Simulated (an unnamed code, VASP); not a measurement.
# AlAs in two plane-wave programs, part 2 of 2

Aim: how closely do two programs agree when they are given the same cell, functional and k mesh?

VASP 6.6.1 and the unnamed code.

So far: The starting structure; VASP: G0W0 gap, PBE.

## Step 3: unnamed code: G0W0 gap, PBE

Level of this step: the unnamed code beside VASP: G0W0 on Kohn-Sham DFT, plane waves, PBE, G0W0 (unnamed code).

The unnamed code runs on its default PAW (the set named soft_2) files.

The same cell, functional and mesh now go to the unnamed code, which takes its cutoff from its data sets.

The input, input.yaml:

```yaml
crystal:
  lattice:
    - [0.0, 2.8304, 2.8304]
    - [2.8304, 0.0, 2.8304]
    - [2.8304, 2.8304, 0.0]
  atoms:
    - { symbol: Al, position: [0.0, 0.0, 0.0] }
    - { symbol: As, position: [0.25, 0.25, 0.25] }
hamiltonian:
  xc: pbe
  pseudopotentials: { kind: paw }
kpoints:
  mp_grid: { grid: [4, 4, 4] }
scf:
  occupations: { method: fixed }
gw:
  n_empty_bands: 132
  ecut_chi: 120.0
  qp_bands: [v2, c2]
  qp_kpoints: band_edges
  screening: { model: contour_deformation }
```

On the command line:

```bash
$ dft run input.yaml --threads 4 --pin off --max-ram 9216MiB --backend cpu --events-out ev --progress --plain --runs-dir out
```

Numbers of over 12 decimals in the logs are rounded to 6 here.

Output:

```text
Engine: dft, aarch64-unknown-linux-gnu
Pseudopotentials: kind: paw
Pseudopotential: Al, paw, valence charge 3, recommended cutoff 420 eV (normal), Al.paw
Pseudopotential: As, paw, valence charge 15, recommended cutoff 420 eV (normal), As.paw
Functional definition: PBE
  parameter kappa = 0.804
  parameter beta = 0.066725
  exchange = pbe_x(kappa = kappa, mu = beta*pi^2/3)
  correlation = pbe_c(beta = beta)
Crystal: 2 atoms, lattice volume = 45.350 Å³
Basis set: ecut = 420 eV, 893 PW (Γ)
Bands: 13, of which v1, the nominal top of the filled ones, is band 9 counted from 1 (8 counted from 0)
Symmetry: 24 space group operations
Space group: F-43m (ITA 216), of the structure as read, at distance tolerance 3.6e-5 Å
k-points: 8 of 64 (time reversal used)
Non-local potential: Al, projectors of the file, l = 0: 2, l = 1: 2, l = 2: 1
Non-local potential: As, projectors of the file, l = 0: 2, l = 1: 2, l = 2: 3, l = 3: 1
PAW form: soft (Blöchl's): semilocal exchange-correlation on the pseudo side does not see the compensation charge
PAW one-centre angular grid: Al, 110 points (default); XC on 64 Gauss nodes
PAW one-centre angular grid: As, 590 points (default); XC on 64 Gauss nodes
Initial density: superposition of atomic densities (neutral atoms: chi_scale 0, normalization atom), corrected by the library's trained network
Initial wavefunctions: pseudopotential atomic-orbital guess
Functional: x = pbe(κ = 0.804, μ = 0.219515), c = pbe(β = 0.066725)
SCF iter   1: F=—  HF=-5394.486821 eV  |F-HF|=—  |Δ(HF+E_count)|=         —  Δρ=5.43e-4  dr2=5.39e-5  ethr=1.77e-3  ⟨swp⟩=4.6  Hψ=532  notcnv=0  defer=13
preconditioner: auto → none  [insulator: Δε(μ)=1.420 eV  Ē_g=9.833 eV  n_scr=14 (ndim 8)  ℏωp=15.6 eV  f_vac=0.006  ε∞_Penn≈3.5]
SCF iter   2: F=—  HF=-5394.486638 eV  |F-HF|=—  |Δ(HF+E_count)|=   1.83e-4  Δρ=3.65e-4  dr2=3.06e-5  ethr=3.00e-7  ⟨swp⟩=2.0  Hψ=260  notcnv=0  defer=12
SCF iter   3: F=—  HF=-5394.486658 eV  |F-HF|=—  |Δ(HF+E_count)|=   2.04e-5  Δρ=1.62e-4  dr2=6.00e-6  ethr=1.70e-7  ⟨swp⟩=2.0  Hψ=176  notcnv=0  defer=12
SCF iter   4: F=—  HF=-5394.486671 eV  |F-HF|=—  |Δ(HF+E_count)|=   1.25e-5  Δρ=3.98e-5  dr2=4.11e-7  ethr=3.33e-8  ⟨swp⟩=2.9  Hψ=175  notcnv=0  defer=16
SCF iter   5: F=—  HF=-5394.486670 eV  |F-HF|=—  |Δ(HF+E_count)|=   4.30e-7  Δρ=2.45e-5  dr2=1.86e-7  ethr=2.29e-9  ⟨swp⟩=2.0  Hψ=176  notcnv=0  defer=16
SCF iter   6: F=-5394.486670 eV  HF=-5394.486670 eV  |F-HF|=5.38e-8  |Δ(HF+E_count)|=   2.46e-7  Δρ=9.49e-6  dr2=2.31e-8  ethr=5.56e-10  ⟨swp⟩=6.2  Hψ=508  notcnv=0
SCF 1 converged in 6 iterations: F = -5394.486670 eV  dr2 = 2.31e-8
  greatest PAW one-centre occupation: 0.999 electrons in one spin orbital (limit 2), on the As atom at site 1 (counted from 0), in its partial waves of l = 2
NSCF: frozen V_eff on 8 k-points
G₀W₀ screening: q 1/8
G₀W₀ screening: q 2/8 (q-point 5)
G₀W₀ screening: q 3/8 (q-point 6)
G₀W₀ screening: q 4/8 (q-point 2)
G₀W₀ screening: q 5/8 (q-point 4)
G₀W₀ screening: q 6/8 (q-point 8)
G₀W₀ screening: q 7/8 (q-point 3)
G₀W₀ screening: q 8/8 (q-point 7)
G₀W₀ self-energy: k 1/6
G₀W₀ self-energy: k 2/6
G₀W₀ self-energy: k 3/6
G₀W₀ self-energy: k 4/6
G₀W₀ self-energy: k 5/6
G₀W₀ self-energy: k 6/6
NSCF: frozen V_eff on 1 k-points
SCF converged after 6 iterations
Free energy (F): -5394.486670 eV
Harris-Foulkes:  -5394.486670 eV  (|F-HF|=5.38e-8)
Internal energy: -5394.486670 eV  (E = F + TS)
E sigma→0 (E₀):  -5394.486670 eV
Fermi energy:    6.406435 eV
--- Per-component energies (eV) ---
  E_band       = -265.064316
  E_kinetic    = 127.241765
  E_local      = -2114.958113  (includes V_loc(G=0)·N_el)
  E_nonlocal   = -659.971537
  E_hartree    = 1131.891708
  E_xc         = -119.172700
  E_vxc        = -108.549134  (∫ρ·V_xc dr)
  E_paw        = -2303.181740  (= ΣΔE_a)
  E_vpaw       = 227.397435  (= ΣTr[D̂ρ^β])
  E_aug_tail   = 0.000006  (compensation charges beyond the density's cutoff)
  E_ewald      = -1456.336059
  E_smearing   = -0.000000  (= −TS)
  E_closure    = -0.000000  (closes the sum)
  Σ components = -5394.486670   (vs F -5394.486670, Δ=0.00e0)
--- Band table (eV; the first three rows and the last of 8) ---
  k-point 0: bands = [... 5 lower, -5.4574, 6.4064, 6.4064, 6.4064, 8.4540, 10.6823, 10.6823, 10.6823]
  k-point 1: bands = [... 5 lower, -4.8791, 3.0177, 5.9270, 5.9270, 9.0129, 11.3053, 11.3053, 12.8565]
  k-point 2: bands = [... 5 lower, -4.0342, 0.8304, 5.5809, 5.5809, 8.5382, 11.0719, 11.0719, 14.1492]
  k-point 7: bands = [... 5 lower, -3.4503, 1.3109, 3.2269, 3.5791, 10.7218, 12.0425, 12.0974, 12.4555]
--- G₀W₀: contour deformation, 7 samples at zero and on the imaginary axis and 2 off it, 64 q-points, 132 empty bands' worth ---
  eigenvalues of the whole cell's RPA ε∞ on this k-mesh (on a slab, of 1 + 4πα/V) = 14.3460, 14.3460, 14.3460; static W/v taken at q = 0 is 0.069706
  bands read: the sum over 141 bands ends inside a degenerate multiplet in 1 slot, whose members it reads at an even weight; the widest, k=1: bands 141 to 142 (counted from 1) at 1/2 each
  gw.qp_kpoints: band_edges: 6 of 8 stored k-points solved, in 1 pass; an edge of the gap read off the rows below is read off those points alone
    valence top: of the k-points left out ik 5 came nearest to being solved in a further pass, in band 9 (counted from 1, as in the quasiparticle table): it holds the edge there only if its correction is more favourable than any solved in that band by at least 0.899 eV; those differ by 0.091 eV
    conduction bottom: of the k-points left out ik 5 came nearest to being solved in a further pass, in band 10 (counted from 1, as in the quasiparticle table): it holds the edge there only if its correction is more favourable than any solved in that band by at least 1.966 eV; those differ by 0.392 eV
    ik  band        ε_KS         Σx   Σc(E_QP)       V_xc       Z   E_QP_lin       E_QP  E_QP is
     0     8      6.4064   -15.9850     1.4090   -13.9431  0.7698     5.7686     5.7736  root
     0     9      6.4064   -15.9850     1.4090   -13.9431  0.7698     5.7686     5.7736  root
     0    10      8.4540    -9.3146    -4.1318   -13.8102  0.7803     8.8194     8.8178  root
     0    11     10.6823    -6.5889    -4.4090   -11.1960  0.7636    10.8810    10.8804  root
     1     8      5.9270   -15.8120     1.5260   -13.6380  0.7660     5.2734     5.2790  root
     1     9      5.9270   -15.8120     1.5260   -13.6380  0.7660     5.2734     5.2790  root
     1    10      9.0129    -7.8274    -4.1058   -12.1755  0.7777     9.2560     9.2552  root
     1    11     11.3053    -6.3411    -4.5833   -11.1058  0.7552    11.4874    11.4868  root
     2     8      5.5809   -15.8595     1.6734   -13.5175  0.7626     4.9060     4.9123  root
     2     9      5.5809   -15.8595     1.6734   -13.5175  0.7626     4.9060     4.9123  root
     2    10      8.5382    -7.7972    -3.9692   -11.9796  0.7809     8.7520     8.7514  root
     2    11     11.0719    -5.7344    -4.4789   -10.3542  0.7631    11.2133    11.2129  root
     3     8      5.0621   -15.4288     1.7830   -12.9609  0.7583     4.3698     4.3772  root
     3     9      5.0621   -15.4288     1.7830   -12.9609  0.7583     4.3698     4.3772  root
     3    10      8.9776    -6.0990    -3.9900   -10.1636  0.7799     9.0524     9.0523  root
     3    11     10.1696    -6.6835    -4.2555   -11.0837  0.7734    10.3146    10.3143  root
     4     8      3.6750   -14.8989     2.1623   -12.0401  0.7395     2.9679     2.9784  root
     4     9      4.7898   -15.5091     1.9091   -12.9003  0.7548     4.0820     4.0902  root
     4    10      8.9542    -5.9650    -3.9836   -10.0052  0.7821     9.0108     9.0107  root
     4    11     11.5678    -6.8053    -4.5397   -11.4775  0.7565    11.7006    11.7003  root
     6     8      4.2310   -15.4802     2.1449   -12.6118  0.7471     3.4972     3.5076  root
     6     9      4.2310   -15.4802     2.1449   -12.6118  0.7471     3.4972     3.5076  root
     6    10      7.8273    -5.3693    -3.7594    -9.1007  0.7883     7.7993     7.7993  root
     6    11      8.6901    -6.3931    -3.8325   -10.2960  0.7850     8.7607     8.7606  root
```

The job ended after 7.2 s (4 threads of Arm Neoverse V1, shared host; peak memory 0.49 GiB; 24 s of CPU time).

In the SCF lines HF is the Harris–Foulkes energy and dr2 the Hartree energy of the density residual, in eV; the loop may stop once dr2 is under the threshold and the program's other checks hold. Hψ counts applications of the Hamiltonian.

## Step 4: Side by side

Known differences besides the PAW data sets themselves: the two programs' PAW sets differ in cores and partial waves, which matters most in GW; the data sets hold 18 valence electrons in the unnamed code (default PAW (the set named soft_2) files) and 8 in VASP; the cutoff is 420 eV in the unnamed code and 300 eV in VASP; VASP leaves aspherical gradient terms in its spheres out (LASPH is not set), the unnamed code keeps them; the unnamed code integrates over frequency by contour deformation, VASP on a grid of NOMEGA points. Total energies have different zeros and are not compared.

Both answers:

| quantity | unnamed code | VASP | difference |
| --- | --- | --- | --- |
| G0W0 gap on the mesh (eV) | 2.03 | 1.97 | +0.06 |
| PBE gap under it (eV) | 1.42 | 1.41 | +0.01 |

## Step 5: Summary of results

```
difference in G0W0 gap on the mesh (G0W0 gap, PBE) : 0.059 eV
```

**Reading.** The difference in G0W0 gap on the mesh is 0.059 eV (G0W0 gap, PBE), within the 0.15 eV picked in this series as the mark of a large difference. How closely two codes agree says nothing of how well the functional describes the real material.

[Lines on the potential files, build, host, timing and source positions are cut from VASP's logs without a mark.]

[Logs are printed without paths, hosts, clocks, repeated set-up lines and the standing remarks that a program may print on its own settings, such as how far it seeks lower states.]

[Hosts, paths, dates, database ids (printed as entryN), source tags and the programs' standing remarks are cut or masked in the printed files.]
